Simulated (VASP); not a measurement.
# BAs (F-43m) in VASP: further runs

One crystal, BAs, is run at these levels: HSE06, PBE, TB-mBJ, LDA; tasks: dielectric tensor, single point.

Everything below comes from runs of VASP 6.6.1. Logs are shortened: lines on timing, memory, paths and dates and some standing lists are left out, and cuts for length are marked.

## (1) The structure

It takes space group F-43m (No. 216, cubic). Conventional cell: a = 4.778 Å, b = 4.778 Å, c = 4.778 Å, α = 90.00°, β = 90.00°, γ = 90.00°. Around B (site symmetry -43m) lie 4 As at 2.07 Å. Around As (site symmetry -43m) lie 4 B at 2.07 Å.

The cell was built by a generator and needn't be a form met in nature.

## (2) Dielectric tensor, HSE06

Input file POSCAR:

```
BAs
1.0
    0.0000000000      2.3889000000      2.3889000000
    2.3889000000      0.0000000000      2.3889000000
    2.3889000000      2.3889000000      0.0000000000
B As
1 1
Direct
    0.0000000000      0.0000000000      0.0000000000
    0.2500000000      0.2500000000      0.2500000000
```

Input file INCAR.step1:

```
PREC = Accurate
ENCUT = 520
ISMEAR = 0
SIGMA = 0.02
LREAL = F
LASPH = T
NELM = 80
ALGO = Normal
ISIF = 2
LWAVE = T
LCHARG = F
GGA = PE
EDIFF = 1E-5
KPAR = 8
```

Input file INCAR.step2:

```
PREC = Accurate
ENCUT = 520
EDIFF = 1E-8
ISMEAR = 0
SIGMA = 0.02
LREAL = F
LASPH = T
NELM = 80
ALGO = Normal
ISIF = 2
LWAVE = F
LCHARG = F
GGA = PE
LHFCALC = T
HFSCREEN = 0.2
PRECFOCK = Fast
LCALCEPS = T
ISTART = 1
KPAR = 8
```

Input file KPOINTS:

```
Automatic mesh
0
Gamma
  8 8 8
```

Potentials or basis: VASP PAW PBE potentials, release 64 (B, As).

Run with:

```bash
$ cat potpaw_PBE.64/B/POTCAR potpaw_PBE.64/As/POTCAR > POTCAR
$ cp INCAR.step1 INCAR
$ mpirun -np 8 vasp_std > vasp.out
$ cp INCAR.step2 INCAR
$ mpirun -np 8 vasp_std > vasp.out
```

OUTCAR:

```text
PREC = Accurate
   ENCUT = 520
   EDIFF = 1E-8
   ISMEAR = 0
   LREAL = F
   LASPH = T
   NELM = 80
   ISIF = 2
   GGA = PE
   LHFCALC = T
   HFSCREEN = 0.2
   PRECFOCK = Fast
   ISTART = 1

 ion  position               nearest neighbor table
   1  0.000  0.000  0.000-   2 2.07   2 2.07   2 2.07   2 2.07
   2  0.250  0.250  0.250-   1 2.07   1 2.07   1 2.07   1 2.07

  LATTYP: Found a face centered cubic cell.
 ALAT       =     4.7778000000

  Lattice vectors:

 A1 = (   0.0000000000,   2.3889000000,   2.3889000000)
 A2 = (   2.3889000000,   0.0000000000,   2.3889000000)
 A3 = (   2.3889000000,   2.3889000000,   0.0000000000)

Analysis of symmetry for initial positions (statically):
=====================================================================
 Subroutine PRICEL returns:
 Original cell was already a primitive cell.

 Routine SETGRP: Setting up the symmetry group for a
 face centered cubic supercell.

 Subroutine GETGRP returns: Found 24 space group operations
 (whereof 24 operations were pure point group operations)
 out of a pool of 48 trial point group operations.

The static configuration has the point symmetry T_d .

Analysis of symmetry for dynamics (positions and initial velocities):
=====================================================================
 Subroutine PRICEL returns:
 Original cell was already a primitive cell.

 Routine SETGRP: Setting up the symmetry group for a
 face centered cubic supercell.

 Subroutine GETGRP returns: Found 24 space group operations
 (whereof 24 operations were pure point group operations)
 out of a pool of 48 trial point group operations.

The dynamic configuration has the point symmetry T_d .

 Subroutine INISYM returns: Found 24 space group operations
 (whereof 24 operations are pure point group operations),
 and found     1 'primitive' translations

----------------------------------------------------------------------------------------

                                     Primitive cell

  volume of cell :      27.2662

  direct lattice vectors                    reciprocal lattice vectors
     0.000000000  2.388900000  2.388900000    -0.209301352  0.209301352  0.209301352
     2.388900000  0.000000000  2.388900000     0.209301352 -0.209301352  0.209301352
     2.388900000  2.388900000  0.000000000     0.209301352  0.209301352 -0.209301352

  length of vectors
     3.378414779  3.378414779  3.378414779     0.362520576  0.362520576  0.362520576

  position of ions in fractional coordinates (direct lattice)
     0.000000000  0.000000000  0.000000000
     0.250000000  0.250000000  0.250000000

  ion indices of the primitive-cell ions
   primitive index   ion index
                 1           1
                 2           2

----------------------------------------------------------------------------------------

 KPOINTS: Automatic mesh

Automatic generation of k-mesh.
 Grid dimensions read from file:
 generate k-points for:    8    8    8

 Generating k-lattice:

  Cartesian coordinates                     Fractional coordinates (reciprocal lattice)
    -0.026162669  0.026162669  0.026162669     0.125000000  0.000000000  0.000000000
     0.026162669 -0.026162669  0.026162669     0.000000000  0.125000000  0.000000000
     0.026162669  0.026162669 -0.026162669     0.000000000  0.000000000  0.125000000

  Length of vectors
     0.045315072  0.045315072  0.045315072

  Shift w.r.t. Gamma in fractional coordinates (k-lattice)
     0.000000000  0.000000000  0.000000000

 Subroutine IBZKPT returns following result:
 ===========================================

 Found     29 irreducible k-points:

 Following reciprocal coordinates:
            Coordinates               Weight
  0.000000  0.000000  0.000000      1.000000
  0.125000  0.000000  0.000000      8.000000
  0.250000  0.000000  0.000000      8.000000
  0.375000  0.000000  0.000000      8.000000
  0.500000  0.000000  0.000000      4.000000
  0.125000  0.125000  0.000000      6.000000
[... 16 lines left out ...]
  0.500000  0.250000  0.125000     48.000000
 -0.375000  0.250000  0.125000     24.000000
 [... further k-points ...]
   k-points           NKPTS =     29   k-points in BZ     NKDIM =    512   number of bands    NBANDS=      8
   number of dos      NEDOS =    301   number of ions     NIONS =      2
   total plane-waves  NPLWV =  21952
   dimension x,y,z NGX =    28 NGY =   28 NGZ =   28
   dimension x,y,z NGXF=    56 NGYF=   56 NGZF=   56
   ions per type =               1   1
   NGX,Y,Z   is equivalent  to a cutoff of  13.78, 13.78, 13.78 a.u.
   NGXF,Y,Z  is equivalent  to a cutoff of  27.56, 27.56, 27.56 a.u.
 SYSTEM =  unknown system
   PREC   = accura    normal or accurate (medium, high low for compatibility)
   ISTART =      1    job   : 0-new  1-cont  2-samecut
   ICHARG =      0    charge: 1-file 2-atom 10-const
   ISPIN  =      1    spin polarized calculation?
   LNONCOLLINEAR =      F non collinear calculations
   LSORBIT =      F    spin-orbit coupling
   LASPH  =      T    aspherical Exc in radial PAW
   ENCUT  =  520.0 eV  38.22 Ry    6.18 a.u.   6.28  6.28  6.28*2*pi/ulx,y,z
   NELM   =     80;   NELMIN=  2; NELMDL=  0     # of ELM steps
   EDIFF  = 0.1E-07   stopping-criterion for ELM
   LREAL  =      F    real-space projection
   EDIFFG = 0.1E-06   stopping-criterion for IOM
   NSW    =      0    number of steps for IOM
   IBRION =     -1    ionic relax: 0-MD 1-quasi-New 2-CG
   NFREE  =      0    steps in history (QN), initial steepest desc. (CG)
   ISIF   =      2    stress and relaxation
   ISYM   =      3    0-nonsym 1-usesym 2-fastsym
   POTIM  = 0.5000    time-step for ionic-motion
   TEBEG  =    0.0;   TEEND  =   0.0 temperature during run
   PSTRESS=    0.0 pullay stress
   NELECT =       8.0000    total number of electrons
   NUPDOWN=      -1.0000    fix difference up-down
   EMIN   =  10.00;   EMAX   =-10.00  energy-range for DOS
   EFERMI =   0.00;   METHOD = LEGACY
   ISMEAR =     0;   SIGMA  =   0.02  broadening in eV -4-tet -1-fermi 0-gaus
   EFERMI_NEDOS =   21; number of points for ismear=-14 and -15
   IALGO  =     38    algorithm
   IMIX   =      1    mixing-type and parameters
     AMIX     =   0.40;   BMIX     =  1.00
     AMIX_MAG =   1.60;   BMIX_MAG =  1.00
  volume/ion in A,a.u.               =      13.63        92.00
  Fermi-wavevector in a.u.,A,eV,Ry     =   1.087836  2.055712 16.100967  1.183388
  Thomas-Fermi vector in A             =   2.224004
   LORBIT       =      0    0 simple, 1 ext, 2 COOP (PROOUT), +10 PAW based schemes
   GGA     = PE    functional components
   LHFCALC =     T    Hartree Fock is set to
   PRECFOCK=fast      Normal, Fast or Accurate (Low or Medium for compatibility)
   ENCUT4O =  -1.0   cutoff for four orbital integrals eV
   NKREDX  =     1    reduce k-point grid by
   NKREDY  =     1    reduce k-point grid by
   NKREDZ  =     1    reduce k-point grid by
   AEXX    =    0.2500 exact exchange contribution
   HFSCREEN=    0.2000 screening length (either q_TF or 0.3 A-1)
   HFSCREENC=   0.2000 screening length for correlation (either q_TF or 0.3 A-1)
   ENCUTFOCK=  -1.0 apply spherical cutoff to Coloumb kernel
   IVDW    =     0    specifies the selected vdW correction
   LEPSILON=     F    determine dielectric tensor
   LRPA    =     F    only Hartree local field effects (RPA)
   LRPA       =     F
 non-spin polarized calculation
 Gauss-broadening in eV      SIGMA  =   0.02
  energy-cutoff  :      520.00
  volume of cell :       27.27
 maximum number of plane-waves:       754
 NGX is ok and might be reduce to    28
  NGX = 16; NGY = 16; NGZ = 16

 number of electron       8.0000000 magnetization

 Free energy of the ion-electron system (eV)
  ---------------------------------------------------
  ext. energy  EPLUGINS =         0.00000000
  ---------------------------------------------------
  free energy    TOTEN  =       -13.28963019 eV

  energy without entropy =      -13.28963019  energy(sigma->0) =      -13.28963019

 E-fermi :   5.8102     XC(G=0):  -8.7475

 val. band max:        5.7006726379   @ k =   0.0000   0.0000   0.0000
 cond. band min:   10000.0000000000   @ k =   0.0000   0.0000   0.0000
 fundamental gap:   9994.2993273621
 Fermi energy:         5.8102116711

 k-point     1 :       0.0000    0.0000    0.0000
  band No.  band energies     occupation
      1     -11.2602      2.00000
      2       5.7006      2.00000
      3       5.7006      2.00000
      4       5.7007      2.00000
      5   10000.0000      0.00000
      6   10000.0000      0.00000
      7   10000.0000      0.00000
      8   10000.0000      0.00000

 k-point     2 :       0.1250    0.0000    0.0000
  band No.  band energies     occupation
      1     -10.9779      2.00000
      2       3.5998      2.00000
      3       5.2393      2.00000
      4       5.2393      2.00000
      5   10000.0000      0.00000
      6   10000.0000      0.00000
      7   10000.0000      0.00000
      8   10000.0000      0.00000

 k-point     3 :       0.2500    0.0000    0.0000
  band No.  band energies     occupation
      1     -10.1545      2.00000
      2       0.3039      2.00000
      3       4.4625      2.00000
      4       4.4625      2.00000
      5   10000.0000      0.00000
      6   10000.0000      0.00000
      7   10000.0000      0.00000
      8   10000.0000      0.00000
[... 210 lines left out ...]
 k-point    23 :       0.5000    0.2500    0.1250
  band No.  band energies     occupation
      1      -8.2407      2.00000
      2      -2.1982      2.00000
      3       0.8698      2.00000
      4       2.7314      2.00000
      5   10000.0000      0.00000
      6   10000.0000      0.00000
      7   10000.0000      0.00000
      8   10000.0000      0.00000

 k-point    24 :      -0.3750    0.2500    0.1250
  band No.  band energies     occupation
      1      -7.4234      2.00000
      2      -3.4676      2.00000
      3       0.7302      2.00000
      4       2.3622      2.00000
      5   10000.0000      0.00000
      6   10000.0000      0.00000
      7   10000.0000      0.00000
      8   10000.0000      0.00000

 [... further k-points ...]

------------------------ aborting loop because EDIFF is reached ----------------------------------------

            Ionic dipole moment: p[ion]=(     5.97225     5.97225     5.97225 ) |e| Angst

 Total electronic dipole moment: p[elc]=(     0.00350     0.00350     0.01533 ) |e| Angst

 MACROSCOPIC STATIC DIELECTRIC TENSOR (including local field effects)
 ------------------------------------------------------
           8.850166     0.000000    -0.000000
           0.000000     8.850166     0.000000
          -0.000000     0.000000     8.850166
 ------------------------------------------------------

 PIEZOELECTRIC TENSOR (including local field effects) (e Angst)
          XX          YY          ZZ          XY          YZ          ZX
  --------------------------------------------------------------------------------
  x     0.00000     0.00000     0.00000     0.00000     0.03459     0.00000
  y    -0.00000    -0.00000    -0.00000     0.00000     0.00000     0.03459
  z    -0.00000    -0.00000     0.00000     0.03459    -0.00000     0.00000

 PIEZOELECTRIC TENSOR (including local field effects) (C/m^2)
          XX          YY          ZZ          XY          YZ          ZX
  --------------------------------------------------------------------------------
  x     0.00000     0.00000     0.00000     0.00000     0.02033     0.00000
  y    -0.00000    -0.00000    -0.00000     0.00000     0.00000     0.02033
  z    -0.00000    -0.00000     0.00000     0.02033    -0.00000     0.00000

 BORN EFFECTIVE CHARGES (including local field effects) (in |e|, cummulative output)
 ---------------------------------------------------------------------------------
 ion    1
    1    -0.43335     0.00000     0.00000
    2     0.00000    -0.43335    -0.00000
    3    -0.00000     0.00000    -0.43335
 ion    2
    1     0.43335     0.00000     0.00000
    2    -0.00000     0.43335     0.00000
    3    -0.00000    -0.00000     0.43335

  FORCE on cell =-STRESS in cart. coord.  units (eV):
  Direction    XX          YY          ZZ          XY          YZ          ZX
  --------------------------------------------------------------------------------------
  -------------------------------------------------------------------------------------
  Total       -0.1186442     -0.1186442     -0.1186442      0.0000000     -0.0000000     -0.0000000
  in kB       -6.9716092     -6.9716092     -6.9716092      0.0000000     -0.0000000     -0.0000000
  external PRESSURE =      -6.9716092 kB  Pullay stress =       0.0000000 kB

 VOLUME and BASIS-vectors are now :
 -----------------------------------------------------------------------------
  energy-cutoff  :      520.00
  volume of cell :       27.27
      direct lattice vectors                 reciprocal lattice vectors
     0.000000000  2.388900000  2.388900000    -0.209301352  0.209301352  0.209301352
     2.388900000  0.000000000  2.388900000     0.209301352 -0.209301352  0.209301352
     2.388900000  2.388900000  0.000000000     0.209301352  0.209301352 -0.209301352

 POSITION                                       TOTAL-FORCE (eV/Angst)
 -----------------------------------------------------------------------------------
      0.00000      0.00000      0.00000        -0.000000     -0.000000     -0.000000
      1.19445      1.19445      1.19445         0.000000      0.000000      0.000000
 -----------------------------------------------------------------------------------
    total drift:                                0.000000      0.000000     -0.000000

  FREE ENERGIE OF THE ION-ELECTRON SYSTEM (eV)
  ---------------------------------------------------
  free  energy   TOTEN  =       -13.2896301948 eV

  energy  without entropy=      -13.2896301948  energy(sigma->0) =      -13.28963019
```

Wall time 18 min (8 MPI ranks of Intel Xeon 6975P-C (Granite Rapids), shared host); peak memory 0.46 GiB.

What came out:

```
Band gap on the k mesh                  : 1.86 eV, indirect (least direct gap 4.13 eV)
Electronic dielectric tensor (diagonal) : 8.85
Born charges (mean of the diagonal)     : B -0.43; As +0.43 e
```

Levels at points of the mesh, in eV from the valence-band top:
| k point | band 1 | band 2 | band 3 | band 4 | band 5 | band 6 | band 7 | band 8 |
| --- | --- | --- | --- | --- | --- | --- | --- | --- |
| (0.00, 0.00, 0.00) | -16.96 | 0.00 | 0.00 | 0.00 | 4.13 | 4.13 | 4.13 | 5.88 |
| (0.50, 0.00, 0.00) | -13.77 | -9.70 | -1.99 | -1.99 | 3.57 | 5.71 | 5.71 | 10.03 |
| (0.50, 0.50, 0.00) | -12.27 | -9.49 | -4.46 | -4.46 | 2.09 | 2.16 | 12.95 | 12.95 |

Electronic dielectric tensor:
```
8.85 0.00 0.00
0.00 8.85 0.00
0.00 0.00 8.85
```

Born effective charge tensors (e):
atom 1, B
```
-0.43  0.00  0.00
 0.00 -0.43  0.00
 0.00  0.00 -0.43
```
atom 2, As
```
0.43 0.00 0.00
0.00 0.43 0.00
0.00 0.00 0.43
```

Dipole moments of the cell (e·Å, modulo the quantum; the electronic one includes what the last applied field induces): ionic 5.972, 5.972, 5.972; electronic 0.004, 0.004, 0.015

Caveat: the PAW data sets were made with another functional, which shifts forces and pressure a little. A k mesh can miss the band edges.

(Continued in part 2 of 3.)

Where the log of VASP gives a gap of about 10000 eV, its empty bands hold a placeholder energy. The results here don't use that gap.

Checking the settings:

There is a warning in the output of one of the VASP runs behind these results (BAs, HSE06, 8×8×8 mesh):

```
One or more components of EFIELD_PEAD are too large for comfort. In
all probability, you are too near to the onset of Zener tunneling.
Possible SOLUTIONS:
) Choose a smaller electric field.
) Use a less dense grid of k-points.
```

The finite field is too strong for this gap and k mesh. Near the onset of Zener tunnelling the polarised state is no longer stable, and the response needn't be linear. A weaker field also needs a tight EDIFF, as the signal shrinks with it.

The run was repeated with this line in the INCAR, all else as before:

```
EFIELD_PEAD = 0.002 0.002 0.002
```

The warning no longer appears.

|  | first run | second run |
| --- | --- | --- |
| electronic dielectric constant, mean of the diagonal | 8.85 | 8.78 |
| largest Born charge in size, mean of the diagonal (e) | 0.43 | 0.46 |

With the change the largest Born charge rises by 0.03 e. The weaker field's signal is nearer the noise of the electronic convergence, so the difference is a guide to the uncertainty rather than a correction.

Both runs used VASP 6.6.1, the later one in a build with local bug fixes that don't change this comparison. The second took 140 min on one core of an Intel Xeon 6975P-C, on a shared host.
